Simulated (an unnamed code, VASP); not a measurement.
# Cross-check of GaAs between VASP and the unnamed code, part 2 of 2

One calculation is typed for both programs; each brings its own data sets. How far apart do they land? The cell is taken from a series of runs on this material, whose earlier steps may have relaxed, scaled, displaced or heated it; both programs get it as it stands.

VASP 6.6.1 and the unnamed code.

So far: Starting point; VASP: G0W0 gap, PBE, DFT+U.

**3. The unnamed code: G0W0 gap, PBE, DFT+U**

Level of this step: the unnamed code beside VASP: G0W0 on Kohn-Sham DFT, plane waves, PBE, DFT+U (unnamed code).

The unnamed code runs on its PAW soft_1 files.

The same cell, functional and mesh now go to the unnamed code, which takes its cutoff from its data sets.

input.yaml

```yaml
crystal:
  lattice:
    - [0.0, 2.82685, 2.82685]
    - [2.82685, 0.0, 2.82685]
    - [2.82685, 2.82685, 0.0]
  atoms:
    - { symbol: Ga, position: [0.0, 0.0, 0.0] }
    - { symbol: As, position: [0.25, 0.25, 0.25] }
kpoints:
  mp_grid: { grid: [6, 6, 6] }
hamiltonian:
  xc: pbe
  hubbard:
    projectors: ortho-atomic
    sites: [{ species: Ga, l: d, u_eff: 2.0 }]
  pseudopotentials: { kind: paw, paw: { folder: soft_1 } }
scf:
  occupations: { method: fixed }
gw:
  n_empty_bands: 188
  ecut_chi: 150.0
  qp_bands: [v2, c2]
  qp_kpoints: band_edges
  screening: { model: contour_deformation }
```

Started as:

```console
$ dft run input.yaml --threads 3 --pin off --max-ram 92160MiB --backend cuda --events-out ev --progress --plain --runs-dir out --devices 1 --max-vram 13GiB
```

Numbers of over 12 decimals in the logs are rounded to 6 here.

Log:

```text
GPUs: using 1 of 1 available (devices: 1).
Engine: dft, x86_64-unknown-linux-gnu
Pseudopotentials: kind: paw
Pseudopotential: Ga, paw, valence charge 13, recommended cutoff 420 eV (normal), soft_1/Ga.paw
Pseudopotential: As, paw, valence charge 15, recommended cutoff 420 eV (normal), soft_1/As.paw
Functional definition: PBE
  parameter kappa = 0.804
  parameter beta = 0.066725
  exchange = pbe_x(kappa = kappa, mu = beta*pi^2/3)
  correlation = pbe_c(beta = beta)
device memory: the entry about to start is reckoned to put 0.5 GiB on a device that reports 55.5 GiB free (of which the cap on the GPU budget leaves the run 13.0 GiB)
GPU FFT provider: cuFFT
GPU libraries: cuBLAS 13.8.2, cuFFT 12.4.0, cuSOLVER 12.3.4
Crystal: 2 atoms, lattice volume = 45.179 Å³
Basis set: ecut = 420 eV, 893 PW (Γ)
Bands: 18, of which v1, the nominal top of the filled ones, is band 14 counted from 1 (13 counted from 0)
Symmetry: 24 space group operations
Space group: F-43m (ITA 216), of the structure as read, at distance tolerance 3.6e-5 Å
k-points: 16 of 216 (time reversal used)
Non-local potential: Ga, projectors of the file, l = 0: 2, l = 1: 2, l = 2: 3, l = 3: 1
Non-local potential: As, projectors of the file, l = 0: 2, l = 1: 2, l = 2: 3, l = 3: 1
PAW form: soft (Blöchl's): semilocal exchange-correlation on the pseudo side does not see the compensation charge
PAW one-centre angular grid: Ga, 590 points (default); XC on 64 Gauss nodes
PAW one-centre angular grid: As, 590 points (default); XC on 64 Gauss nodes
Initial density: superposition of atomic densities (chi_scale 0.1, normalization cell, long waves kept (reshape's long-wave potential 0.00 eV rms))
Initial wavefunctions: pseudopotential atomic-orbital guess
GPU buffer pool allocated for 19683 grid points (all kernels)
GPU transforms: local potential and band sums: pruned to the plane-wave sphere, on 25×27×27
Functional: x = pbe(κ = 0.804, μ = 0.219515), c = pbe(β = 0.066725)
iter 1 solved again at ethr=1.77e-3 eV; its pass at ethr=3.10e-3 eV (dr2=4.97e-1 eV) is discarded
SCF iter   1: F=—  HF=-8639.904434 eV  |F-HF|=—  |Δ(HF+E_count)|=         —  Δρ=4.43e-2  dr2=4.96e-1  ethr=1.77e-3  ⟨swp⟩=1.0  Hψ=1655  notcnv=0  defer=2
preconditioner: auto → none  [insulator: Δε(μ)=0.527 eV  Ē_g=16.283 eV  n_scr=14 (ndim 8)  ℏωp=23.4 eV  f_vac=0.001  ε∞_Penn≈3.1]
SCF iter   2: F=—  HF=-8639.830718 eV  |F-HF|=—  |Δ(HF+E_count)|=   7.37e-2  Δρ=1.92e-2  dr2=9.12e-2  ethr=1.77e-3  ⟨swp⟩=2.0  Hψ=326  notcnv=0  defer=26
SCF iter   3: F=—  HF=-8639.823354 eV  |F-HF|=—  |Δ(HF+E_count)|=   7.36e-3  Δρ=5.00e-3  dr2=6.66e-3  ethr=3.26e-4  ⟨swp⟩=2.1  Hψ=472  notcnv=0  defer=26
SCF iter   4: F=—  HF=-8639.817934 eV  |F-HF|=—  |Δ(HF+E_count)|=   5.42e-3  Δρ=8.37e-4  dr2=1.22e-4  ethr=2.38e-5  ⟨swp⟩=2.4  Hψ=478  notcnv=0  defer=29
SCF iter   5: F=—  HF=-8639.818034 eV  |F-HF|=—  |Δ(HF+E_count)|=   9.97e-5  Δρ=2.04e-4  dr2=1.13e-5  ethr=4.36e-7  ⟨swp⟩=2.7  Hψ=541  notcnv=0  defer=27
SCF iter   6: F=—  HF=-8639.818039 eV  |F-HF|=—  |Δ(HF+E_count)|=   5.60e-6  Δρ=5.30e-5  dr2=8.30e-7  ethr=4.03e-8  ⟨swp⟩=2.0  Hψ=512  notcnv=0  defer=3
SCF iter   7: F=—  HF=-8639.818039 eV  |F-HF|=—  |Δ(HF+E_count)|=   1.70e-7  Δρ=8.60e-6  dr2=2.74e-8  ethr=3.57e-10  ⟨swp⟩=5.6  Hψ=1252  notcnv=0
SCF iter   8: F=-8639.818039 eV  HF=-8639.818039 eV  |F-HF|=2.47e-10  |Δ(HF+E_count)|=   2.20e-8  Δρ=2.43e-6  dr2=1.74e-9  ethr=9.78e-11  ⟨swp⟩=3.9  Hψ=931  notcnv=0
SCF 1 converged in 8 iterations: F = -8639.818039 eV  dr2 = 1.74e-9
  greatest PAW one-centre occupation: 0.999 electrons in one spin orbital (limit 2), on the As atom at site 1 (counted from 0), in its partial waves of l = 2
device memory: the entry about to start is reckoned to put 0.6 GiB on a device that reports 55.4 GiB free (of which the cap on the GPU budget leaves the run 13.0 GiB)
NSCF: frozen V_eff on 16 k-points, pencils in batches of 32, up to order 72
the band table was solved once the SCF had ended and its energy, with any forces and stress, was formed, with the checks that follow a solve (1094 applications of the Hamiltonian). They found nothing against the state; the energy, forces and stress were not computed again (output.eigenvalues in the input reference)
device memory: the entry about to start is reckoned to put 3.2 GiB on a device that reports 55.8 GiB free (of which the cap on the GPU budget leaves the run 13.0 GiB)
NSCF: frozen V_eff on 16 k-points
G₀W₀ screening: q 1/16
[... further progress lines ...]
device memory: the entry about to start is reckoned to put 0.3 GiB on a device that reports 56.0 GiB free (of which the cap on the GPU budget leaves the run 13.0 GiB)
NSCF: frozen V_eff on 1 k-points
device memory: the entry about to start is reckoned to put 0.3 GiB on a device that reports 55.8 GiB free (of which the cap on the GPU budget leaves the run 13.0 GiB)
NSCF: frozen V_eff on 1 k-points
SCF converged after 8 iterations
Free energy (F): -8639.818039 eV
Harris-Foulkes:  -8639.818039 eV  (|F-HF|=2.47e-10)
Internal energy: -8639.818039 eV  (E = F + TS)
E sigma→0 (E₀):  -8639.818039 eV
Fermi energy:    7.927623 eV
--- Per-component energies (eV) ---
  E_band       = -328.791218
  E_kinetic    = 210.021857
  E_local      = -3658.753369  (includes V_loc(G=0)·N_el)
  E_nonlocal   = -486.108663
  E_hartree    = 2132.869594
  E_xc         = -133.969655
  E_vxc        = -130.059074  (∫ρ·V_xc dr)
  E_hubbard    = 0.007901  (on-site DFT+U / exact-exchange correction)
  E_vhub       = -9.976288  (the Hubbard potential's part of the band-sum identity)
  E_paw        = -4005.157678  (= ΣΔE_a)
  E_vpaw       = -519.653181  (= ΣTr[D̂ρ^β])
  E_aug_tail   = -0.000239  (compensation charges beyond the density's cutoff)
  E_ewald      = -2698.727786
  E_smearing   = -0.000000  (= −TS)
  E_closure    = -0.000000  (closes the sum)
  Σ components = -8639.818039   (vs F -8639.818039, Δ=0.00e0)
--- Band table (eV; the first three rows and the last of 16) ---
  k-point 0: bands = [... 10 lower, -4.7928, 7.9276, 7.9276, 7.9276, 8.4518, 11.6689, 11.6689, 11.6689]
  k-point 1: bands = [... 10 lower, -4.4797, 5.2194, 7.5481, 7.5481, 9.5680, 12.2156, 12.2156, 12.6176]
  k-point 2: bands = [... 10 lower, -3.6650, 2.5564, 7.0033, 7.0033, 9.1517, 12.6344, 12.6344, 15.1839]
  k-point 15: bands = [... 10 lower, -2.2779, 1.2572, 4.5882, 4.7345, 11.2093, 11.3890, 15.0500, 15.3521]
Occupation matrices written to <dir>
--- G₀W₀: contour deformation, 8 samples at zero and on the imaginary axis and 2 off it, 216 q-points, 188 empty bands' worth ---
  eigenvalues of the whole cell's RPA ε∞ on this k-mesh (on a slab, of 1 + 4πα/V) = 48.5336, 48.5336, 48.5336; static W/v taken at q = 0 is 0.020604
  bands read: the sum over 202 bands ends inside a degenerate multiplet in 2 slots, whose members it reads at an even weight; the widest, k=0: bands 202 to 204 (counted from 1) at 1/3 each
  gw.qp_kpoints: band_edges: 8 of 16 stored k-points solved, in 1 pass; an edge of the gap read off the rows below is read off those points alone
    valence top: of the k-points left out ik 8 came nearest to being solved in a further pass, in band 14 (counted from 1, as in the quasiparticle table): it holds the edge there only if its correction is more favourable than any solved in that band by at least 0.526 eV; those differ by 0.098 eV
    conduction bottom: of the k-points left out ik 10 came nearest to being solved in a further pass, in band 15 (counted from 1, as in the quasiparticle table): it holds the edge there only if its correction is more favourable than any solved in that band by at least 0.948 eV; those differ by 0.388 eV
    ik  band        ε_KS         Σx   Σc(E_QP)       V_xc       Z   E_QP_lin       E_QP  E_QP is
     0    13      7.9276   -16.8008     1.0229   -15.2722  0.7494     7.3876     7.4220  root
     0    14      7.9276   -16.8008     1.0229   -15.2722  0.7494     7.3876     7.4220  root
     0    15      8.4518   -12.0345    -3.7929   -16.0420  0.7611     8.6687     8.6664  root
     0    16     11.6689    -7.8295    -4.3357   -12.1841  0.7457    11.6878    11.6878  root
     1    13      7.5481   -16.4719     1.1244   -14.8343  0.7472     6.9951     7.0349  root
     1    14      7.5481   -16.4719     1.1244   -14.8343  0.7472     6.9951     7.0349  root
     1    15      9.5680   -10.4190    -3.8640   -14.3881  0.7570     9.6735     9.6730  root
     1    16     12.2156    -7.9869    -4.5013   -12.5147  0.7393    12.2421    12.2421  root
     2    13      7.0033   -16.2775     1.3295   -14.3934  0.7429     6.4234     6.4487  root
     2    14      7.0033   -16.2775     1.3295   -14.3934  0.7429     6.4234     6.4487  root
     2    15      9.1517    -9.7798    -3.8135   -13.6645  0.7608     9.2230     9.2228  root
     2    16     12.6344    -7.5697    -4.6127   -12.1876  0.7357    12.6396    12.6396  root
     3    13      6.7888   -16.2431     1.4240   -14.2540  0.7411     6.1977     6.2237  root
     3    14      6.7888   -16.2431     1.4240   -14.2540  0.7411     6.1977     6.2237  root
     3    15      8.9353    -9.8322    -3.7540   -13.6460  0.7618     8.9952     8.9950  root
     3    16     12.5743    -7.3133    -4.5583   -11.8563  0.7379    12.5591    12.5590  root
     4    13      6.9174   -16.0099     1.3041   -14.1552  0.7422     6.3416     6.3669  root
     4    14      6.9174   -16.0099     1.3041   -14.1552  0.7422     6.3416     6.3669  root
     4    15     10.4482    -8.9705    -4.0381   -13.0467  0.7522    10.4863    10.4862  root
     4    16     11.0518    -9.5460    -4.1390   -13.7135  0.7509    11.0803    11.0802  root
     6    13      5.2974   -15.5740     1.8253   -13.1894  0.7225     4.7110     4.7380  root
     6    14      6.2922   -15.9548     1.5977   -13.7770  0.7359     5.6839     5.7121  root
     6    15     10.2608    -9.1784    -3.9945   -13.1921  0.7552    10.2800    10.2800  root
     6    16     12.4002    -7.6411    -4.5858   -12.2130  0.7375    12.3863    12.3863  root
     9    13      5.7067   -15.7279     1.8411   -13.2928  0.7278     5.0819     5.1126  root
     9    14      5.7067   -15.7279     1.8411   -13.2928  0.7278     5.0819     5.1126  root
     9    15      9.5094    -7.6062    -3.7463   -11.2493  0.7643     9.4068     9.4063  root
     9    16     10.5792    -7.6933    -4.1133   -11.7480  0.7566    10.5208    10.5205  root
    12    13      5.2558   -15.6552     2.0425   -13.0088  0.7213     4.6185     4.6518  root
    12    14      5.2558   -15.6552     2.0425   -13.0088  0.7213     4.6185     4.6518  root
    12    15      9.3986    -6.8640    -3.7515   -10.4421  0.7679     9.2264     9.2252  root
    12    16      9.5939    -8.1552    -3.7979   -11.8866  0.7618     9.5275     9.5273  root
```

The job ended after 15 s (1 × NVIDIA H100 80GB HBM3 (shared by up to 6 runs) with 3 threads of AMD EPYC 7R13 (Zen 3), shared host; peak memory 1.2 GiB).

The column dr2 measures how far the density is from self-consistency, as an energy; F and HF (Harris–Foulkes) agree once it is small.

**4. Differences**

Known differences besides the potentials themselves: U acts on the PAW sphere in VASP and on atomic orbitals in the unnamed code, so only states and trends compare; fixed occupations in the unnamed code, narrow Gaussian smearing in VASP; the data sets hold 28 valence electrons in the unnamed code (on its PAW soft_1 files) and 18 in VASP; the cutoff is 420 eV in the unnamed code and 430 eV in VASP; the unnamed code integrates over frequency by contour deformation, VASP on a grid of NOMEGA points; the unnamed code's G0W0 levels solve the quasiparticle equation, VASP's are linearised. Total energies have different zeros and are not compared.

Both answers:

```
                   quantity  unnamed  VASP  difference
  G0W0 gap on the mesh (eV)    1.24  1.41       -0.17
Kohn-Sham gap under it (eV)    0.52  0.58       -0.05
```

**5. What came out**

```yaml
difference_in_g0w0_gap_on_the_mesh_g0w0_gap_pbe_dft_u: -0.17 eV
```

The difference in G0W0 gap on the mesh is -0.17 eV (G0W0 gap, PBE, DFT+U). The data sets hold unlike numbers of valence electrons (28 in the unnamed code and 18 in VASP), so part of the differences comes from the potentials. Part of the difference in the G0W0 gap can come from VASP's linearised levels. How closely two codes agree says nothing of how well the functional describes the real material.

[Lines on the potential files, build, host, timing and source positions are cut from VASP's logs without a mark.]

[Logs are printed without paths, hosts, clocks, repeated set-up lines and the standing remarks that a program may print on its own settings, such as how far it seeks lower states.]

[Hosts, paths, dates, database ids (printed as entryN), source tags and the programs' standing remarks are cut or masked in the printed files.]
